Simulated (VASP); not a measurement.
# ZnSe (P6_3/mmc) in VASP: G0W0 quasiparticle levels with PBE

Aim: the G0W0 quasiparticle levels of ZnSe with PBE.

Program: VASP 6.6.1. These are calculated values, not measurements. Logs are shortened: lines on timing, memory, paths and dates and some standing lists are left out, and cuts for length are marked.

## (1) The cell of the first run

The structure is hexagonal, space group P6_3/mmc (No. 194). The conventional cell has a = 4.151 Å, b = 4.151 Å, c = 6.175 Å, α = 90.00°, β = 90.00°, γ = 120.00°. Within 3.2 Å of Zn (site symmetry -6m2) lie 5 Se at 2.40 to 3.09 Å. Within 3.2 Å of Se (site symmetry -6m2) lie 5 Zn at 2.40 to 3.09 Å.

## (2) G0W0 quasiparticle levels, PBE

The input, POSCAR:

```
ZnSe
1.0
    4.1513888412      0.0000000000      0.0000000000
   -2.0756944206      3.5952081974      0.0000000000
    0.0000000000      0.0000000000      6.1747441704
Zn Se
2 2
Direct
    0.3333333333      0.6666666667      0.2500000000
    0.6666666667      0.3333333333      0.7500000000
    0.6666666667      0.3333333333      0.2500000000
    0.3333333333      0.6666666667      0.7500000000
```

The input, INCAR.step1:

```
PREC = Accurate
ENCUT = 500
EDIFF = 1E-8
ISMEAR = 0
SIGMA = 0.01
LREAL = False
LASPH = True
NELM = 100
ALGO = Normal
LWAVE = True
LCHARG = False
GGA = PE
```

The input, INCAR.step2:

```
PREC = Accurate
ENCUT = 500
EDIFF = 1E-8
ISMEAR = 0
SIGMA = 0.01
LREAL = False
LASPH = True
NELM = 1
ALGO = Exact
LWAVE = True
LCHARG = False
GGA = PE
NBANDS = 167
LOPTICS = True
ISTART = 1
```

The input, INCAR.step3:

```
PREC = Accurate
ENCUT = 500
EDIFF = 1E-8
ISMEAR = 0
SIGMA = 0.01
LREAL = False
LASPH = True
ALGO = EVGW0
LWAVE = False
LCHARG = False
GGA = PE
NELMGW = 1
NBANDS = 167
ENCUTGW = 80.0
NOMEGA = 96
PRECFOCK = Fast
ISTART = 1
NBANDSGW = 26
OMEGAMAX = 20
```

The input, KPOINTS:

```
regular mesh
0
Gamma
  6 6 2
```

Potentials or basis: VASP PAW PBE potentials, release 64 (Zn_GW, Se_GW).

Command:

```
$ cat potpaw_PBE.64/Zn_GW/POTCAR potpaw_PBE.64/Se_GW/POTCAR > POTCAR
$ cp INCAR.step1 INCAR
$ mpirun -np 1 vasp_std > vasp.out
$ cp INCAR.step2 INCAR
$ mpirun -np 1 vasp_std > vasp.out
$ cp INCAR.step3 INCAR
$ mpirun -np 1 vasp_std > vasp.out
```

OUTCAR:

```text
PREC = Accurate
   ENCUT = 500
   EDIFF = 1E-8
   ISMEAR = 0
   LREAL = False
   LASPH = True
   GGA = PE
   NELMGW = 1
   ENCUTGW = 80.0
   PRECFOCK = Fast
   ISTART = 1

 ion  position               nearest neighbor table
   1  0.333  0.667  0.250-   3 2.40   3 2.40   3 2.40
   2  0.667  0.333  0.750-   4 2.40   4 2.40   4 2.40
   3  0.667  0.333  0.250-   1 2.40   1 2.40   1 2.40
   4  0.333  0.667  0.750-   2 2.40   2 2.40   2 2.40

  LATTYP: Found a hexagonal cell.
 ALAT       =     4.1513888412
 C/A-ratio  =     1.4873923900

  Lattice vectors:

 A1 = (   4.1513888412,   0.0000000000,   0.0000000000)
 A2 = (  -2.0756944206,   3.5952081974,   0.0000000000)
 A3 = (   0.0000000000,   0.0000000000,   6.1747441704)

Analysis of symmetry for initial positions (statically):
=====================================================================
 Subroutine PRICEL returns:
 Original cell was already a primitive cell.

 Routine SETGRP: Setting up the symmetry group for a
 hexagonal supercell.

 Subroutine GETGRP returns: Found 24 space group operations
 (whereof 12 operations were pure point group operations)
 out of a pool of 24 trial point group operations.

The static configuration has the point symmetry D_3d.
 The point group associated with its full space group is D_6h.

Analysis of symmetry for dynamics (positions and initial velocities):
=====================================================================
 Subroutine PRICEL returns:
 Original cell was already a primitive cell.

 Routine SETGRP: Setting up the symmetry group for a
 hexagonal supercell.

 Subroutine GETGRP returns: Found 24 space group operations
 (whereof 12 operations were pure point group operations)
 out of a pool of 24 trial point group operations.

The dynamic configuration has the point symmetry D_3d.
 The point group associated with its full space group is D_6h.

 Subroutine INISYM returns: Found 24 space group operations
 (whereof 12 operations are pure point group operations),
 and found     1 'primitive' translations

----------------------------------------------------------------------------------------

                                     Primitive cell

  volume of cell :      92.1587

  direct lattice vectors                    reciprocal lattice vectors
     4.151388841  0.000000000  0.000000000     0.240883241  0.139074004  0.000000000
    -2.075694421  3.595208197  0.000000000     0.000000000  0.278148008  0.000000000
     0.000000000  0.000000000  6.174744170     0.000000000  0.000000000  0.161950029

  length of vectors
     4.151388841  4.151388841  6.174744170     0.278148008  0.278148008  0.161950029

  position of ions in fractional coordinates (direct lattice)
     0.333333333  0.666666667  0.250000000
     0.666666667  0.333333333  0.750000000
     0.666666667  0.333333333  0.250000000
     0.333333333  0.666666667  0.750000000

  ion indices of the primitive-cell ions
   primitive index   ion index
                 1           1
                 2           2
                 3           3
                 4           4

----------------------------------------------------------------------------------------

 KPOINTS: regular mesh

Automatic generation of k-mesh.
 Grid dimensions read from file:
 generate k-points for:    6    6    2

 Generating k-lattice:

  Cartesian coordinates                     Fractional coordinates (reciprocal lattice)
     0.040147207  0.023179001  0.000000000     0.166666667  0.000000000  0.000000000
     0.000000000  0.046358001  0.000000000     0.000000000  0.166666667  0.000000000
     0.000000000  0.000000000  0.080975015     0.000000000  0.000000000  0.500000000

  Length of vectors
     0.046358001  0.046358001  0.080975015

  Shift w.r.t. Gamma in fractional coordinates (k-lattice)
     0.000000000  0.000000000  0.000000000

 Subroutine IBZKPT returns following result:
 ===========================================

 Found     14 irreducible k-points:

 Following reciprocal coordinates:
            Coordinates               Weight
  0.000000  0.000000  0.000000      1.000000
  0.166667  0.000000  0.000000      6.000000
  0.333333  0.000000  0.000000      6.000000
  0.500000  0.000000  0.000000      3.000000
  0.166667  0.166667  0.000000      6.000000
  0.333333  0.166667  0.000000     12.000000
  0.333333  0.333333  0.000000      2.000000
  0.000000  0.000000  0.500000      1.000000
  0.166667  0.000000  0.500000      6.000000
  0.333333  0.000000  0.500000      6.000000
  0.500000  0.000000  0.500000      3.000000
  0.166667  0.166667  0.500000      6.000000
  0.333333  0.166667  0.500000     12.000000
  0.333333  0.333333  0.500000      2.000000
   k-points           NKPTS =     14   k-points in BZ     NKDIM =     72   number of bands    NBANDS=    167
   number of dos      NEDOS =    301   number of ions     NIONS =      4
   total plane-waves  NPLWV =  43200
   dimension x,y,z NGX =    30 NGY =   30 NGZ =   48
   dimension x,y,z NGXF=    60 NGYF=   60 NGZF=   96
   ions per type =               2   2
   NGX,Y,Z   is equivalent  to a cutoff of  12.01, 12.01, 12.92 a.u.
   NGXF,Y,Z  is equivalent  to a cutoff of  24.03, 24.03, 25.85 a.u.
 SYSTEM =  unknown system
   PREC   = accura    normal or accurate (medium, high low for compatibility)
   ISTART =      1    job   : 0-new  1-cont  2-samecut
   ICHARG =      0    charge: 1-file 2-atom 10-const
   ISPIN  =      1    spin polarized calculation?
   LNONCOLLINEAR =      F non collinear calculations
   LSORBIT =      F    spin-orbit coupling
   LASPH  =      T    aspherical Exc in radial PAW
   ENCUT  =  500.0 eV  36.75 Ry    6.06 a.u.   7.57  7.57 11.26*2*pi/ulx,y,z
   NELM   =     60;   NELMIN=  2; NELMDL=  0     # of ELM steps
   EDIFF  = 0.1E-07   stopping-criterion for ELM
   LREAL  =      F    real-space projection
   EDIFFG = 0.1E-06   stopping-criterion for IOM
   NSW    =      0    number of steps for IOM
   IBRION =     -1    ionic relax: 0-MD 1-quasi-New 2-CG
   NFREE  =      0    steps in history (QN), initial steepest desc. (CG)
   ISIF   =      0    stress and relaxation
   ISYM   =      3    0-nonsym 1-usesym 2-fastsym
   POTIM  = 0.5000    time-step for ionic-motion
   TEBEG  =    0.0;   TEEND  =   0.0 temperature during run
   PSTRESS=    0.0 pullay stress
   NELECT =      36.0000    total number of electrons
   NUPDOWN=      -1.0000    fix difference up-down
   EMIN   =  10.00;   EMAX   =-10.00  energy-range for DOS
   EFERMI =   0.00;   METHOD = LEGACY
   ISMEAR =     0;   SIGMA  =   0.01  broadening in eV -4-tet -1-fermi 0-gaus
   EFERMI_NEDOS =   21; number of points for ismear=-14 and -15
   IALGO  =     38    algorithm
   IMIX   =      4    mixing-type and parameters
     AMIX     =   0.40;   BMIX     =  1.00
     AMIX_MAG =   1.60;   BMIX_MAG =  1.00
  volume/ion in A,a.u.               =      23.04       155.48
  Fermi-wavevector in a.u.,A,eV,Ry     =   1.196732  2.261495 19.485817  1.432167
  Thomas-Fermi vector in A             =   2.332665
   LORBIT       =      0    0 simple, 1 ext, 2 COOP (PROOUT), +10 PAW based schemes
   GGA     = PE    functional components
   LHFCALC =     T    Hartree Fock is set to
   PRECFOCK=fast      Normal, Fast or Accurate (Low or Medium for compatibility)
   ENCUT4O =  -1.0   cutoff for four orbital integrals eV
   NKREDX  =     1    reduce k-point grid by
   NKREDY  =     1    reduce k-point grid by
   NKREDZ  =     1    reduce k-point grid by
   AEXX    =    1.0000 exact exchange contribution
   HFSCREEN=    0.0000 screening length (either q_TF or 0.3 A-1)
   HFSCREENC=   0.0000 screening length for correlation (either q_TF or 0.3 A-1)
   ENCUTFOCK=  -1.0 apply spherical cutoff to Coloumb kernel
   IVDW    =     0    specifies the selected vdW correction
   LEPSILON=     F    determine dielectric tensor
   LRPA    =     F    only Hartree local field effects (RPA)
   LRPAFORCE           =     F    calculate RPA forces
   ENCUTGW             =  80.0    cutoff for response function in eV
   ENCUTGWSOFT         =  64.0    soft cutoff for Coulomb kernel in GW response function in eV
   ENCUTLF             =  -1.0    cutoff for local field effects
   NELMGW              =     1    number of iterations in solving QP/BSE equation
   NELMHF              =     1    number of iterations in the inner HF iteration
   NKREDLFX            =     1    NKREDLFY  =   1   NKREDLFZ  =   1
 non-spin polarized calculation
 Gauss-broadening in eV      SIGMA  =   0.01
  energy-cutoff  :      500.00
  volume of cell :       92.16
 maximum number of plane-waves:      2361
  NGX = 18; NGY = 18; NGZ = 28
   NGX = 15   NGY = 15   NGZ = 23
 maximum number of plane-waves:       159
 NGX is ok and might be reduce to    14

 QP shifts <psi_nk| G(iteration)W_0 |psi_nk>: iteration 1
 for sc-GW calculations column KS-energies equals QP-energies in previous step
 and V_xc(KS)=  KS-energies - (<T + V_ion + V_H > + <T+V_H+V_ion>^1  + <V_x>^1)

 k-point   1 :       0.0000    0.0000    0.0000
  band No.  KS-energies  QP-energies   sigma(KS)   V_xc(KS)     V^pw_x(r,r')   Z            occupation Imag(sigma)

      1     -10.6232     -10.8747     -12.7323     -12.3401     -19.8789       0.6410       2.0000       1.0645
      2      -9.7644      -9.9788     -13.3682     -13.0370     -20.3061       0.6474       2.0000       0.9231
      3      -4.2243      -6.1241     -22.3515     -19.5008     -30.4654       0.6664       2.0000       0.1659
      4      -4.2243      -6.1241     -22.3515     -19.5008     -30.4654       0.6664       2.0000       0.1659
      5      -4.2048      -6.1244     -22.4729     -19.5950     -30.6374       0.6670       2.0000       0.1640
      6      -4.2048      -6.1244     -22.4729     -19.5950     -30.6374       0.6670       2.0000       0.1640
[... 18 lines left out ...]
     25      10.4327      10.7171      -9.0060      -9.4003      -3.5612       0.7211       0.0000      -0.2011
     26      11.4382      11.3713      -7.8961      -7.8077      -3.1795       0.7566       0.0000      -0.1884

 k-point   2 :       0.1667    0.0000    0.0000
  band No.  KS-energies  QP-energies   sigma(KS)   V_xc(KS)     V^pw_x(r,r')   Z            occupation Imag(sigma)

      1     -10.4722     -10.7172     -12.8102     -12.4267     -19.9081       0.6392       2.0000       1.0459
      2      -9.6876      -9.9063     -13.4238     -13.0890     -20.3309       0.6531       2.0000       0.9196
      3      -4.2097      -6.0931     -22.1605     -19.3381     -30.1935       0.6673       2.0000       0.1686
      4      -4.1956      -6.1008     -22.3192     -19.4646     -30.4149       0.6674       2.0000       0.1663
      5      -4.1719      -6.0881     -22.4799     -19.6089     -30.6222       0.6675       2.0000       0.1646
      6      -4.1484      -6.0873     -22.6326     -19.7294     -30.8345       0.6678       2.0000       0.1620
[... 18 lines left out ...]
     25      10.0247      10.4228      -9.8824     -10.4187      -5.2873       0.7423       0.0000      -0.1461
     26      10.9778      11.1587      -8.8192      -9.0653      -4.0411       0.7351       0.0000      -0.1727

 k-point   3 :       0.3333    0.0000    0.0000
  band No.  KS-energies  QP-energies   sigma(KS)   V_xc(KS)     V^pw_x(r,r')   Z            occupation Imag(sigma)

      1     -10.1090     -10.3464     -13.0409     -12.6727     -20.0226       0.6449       2.0000       1.0045
      2      -9.5594      -9.7782     -13.5094     -13.1759     -20.3707       0.6562       2.0000       0.9143
      3      -4.1332      -5.9739     -21.7015     -18.9492     -29.5230       0.6688       2.0000       0.1763
      4      -4.0996      -6.0055     -22.2658     -19.4124     -30.2824       0.6680       2.0000       0.1692
      5      -4.0550      -6.0114     -22.8289     -19.9014     -31.0578       0.6683       2.0000       0.1609
      6      -4.0265      -6.0058     -22.9981     -20.0364     -31.2874       0.6683       2.0000       0.1577
[... 294 lines left out ...]
      1      -9.6883      -9.9166     -13.3744     -13.0268     -20.2406       0.6567       2.0000       0.9482
      2      -9.6883      -9.9166     -13.3744     -13.0268     -20.2406       0.6567       2.0000       0.9482
      3      -4.0623      -5.9588     -22.1405     -19.3070     -30.0813       0.6693       2.0000       0.1724
      4      -4.0623      -5.9588     -22.1405     -19.3070     -30.0813       0.6693       2.0000       0.1724
      5      -3.9564      -5.9944     -23.1762     -20.1291     -31.5046       0.6689       2.0000       0.1569
      6      -3.9564      -5.9944     -23.1762     -20.1291     -31.5046       0.6689       2.0000       0.1569
[... 18 lines left out ...]
     25      11.1808      11.3940      -9.0547      -9.3405      -4.3002       0.7458       0.0000      -0.1862
     26      11.1808      11.3940      -9.0547      -9.3405      -4.3002       0.7458       0.0000      -0.1862

 k-point  14 :       0.3333    0.3333    0.5000
  band No.  KS-energies  QP-energies   sigma(KS)   V_xc(KS)     V^pw_x(r,r')   Z            occupation Imag(sigma)

      1      -9.6141      -9.8434     -13.4426     -13.0950     -20.2869       0.6597       2.0000       0.9385
      2      -9.6141      -9.8434     -13.4426     -13.0950     -20.2869       0.6597       2.0000       0.9385
      3      -4.0145      -5.9767     -22.5507     -19.6204     -30.6040       0.6696       2.0000       0.1690
      4      -4.0145      -5.9767     -22.5507     -19.6204     -30.6040       0.6696       2.0000       0.1690
      5      -3.9315      -5.9615     -23.3517     -20.3191     -31.7317       0.6694       2.0000       0.1527
      6      -3.9315      -5.9615     -23.3517     -20.3191     -31.7317       0.6694       2.0000       0.1527
[... 18 lines left out ...]
     25      10.4825      10.8765      -9.4178      -9.9500      -4.3911       0.7405       0.0000      -0.2164
     26      10.4825      10.8765      -9.4178      -9.9500      -4.3911       0.7405       0.0000      -0.2164
```

Run time: 20 min. Hardware: 1 thread of Intel Xeon 6975P-C (Granite Rapids), shared host; peak memory 1.8 GiB.

Results:

| Item | Value |
| --- | --- |
| Quasiparticle gap | 1.28 eV |
| Least direct quasiparticle gap | 1.28 eV |
| Band gap of the starting levels on the mesh | 0.33 eV |
| Least direct gap of the starting levels on the mesh | 0.33 eV |

Caveat: the k points lie up to 0.51 Å⁻¹ apart; screening cutoff and mesh are small and nothing is extrapolated, so the quasiparticle values aren't converged.

Refining the calculation:

The output of the VASP run above holds a warning:

```
Automatic setting of frequency mesh for GW failed. Frequency mesh
properly not suitable for determining QP energies. Consider
increasing number of kpoints.
```

The frequency grid, with NOMEGA = 96 and OMEGAMAX = 20, is too coarse for a Kohn–Sham gap of 0.33 eV. The warning speaks of k-points, but it appears when OMEGAMAX/NOMEGA is more than about half the Kohn–Sham gap, and a denser frequency grid ends it on the same k mesh.

So the calculation was run again with this line in the INCAR, and nothing else changed:

```
NOMEGA = 192
```

The warning no longer appears. A third run, with NOMEGA = 288, tests whether that is enough.

|  | first run | second run | third run |
| --- | --- | --- | --- |
| quasiparticle gap (eV) | 1.28 | 1.27 | 1.26 |

Here the coarse grid did little harm: the three gaps lie within 0.02 eV. That could only be known by checking. The k mesh, the bands and the response cutoff are unchanged, so this says nothing about their convergence.

All runs used VASP 6.6.1, the later ones in a build with local bug fixes that don't change this comparison. The second took 15 min on one core of an Intel Xeon 6975P-C, on a shared host.
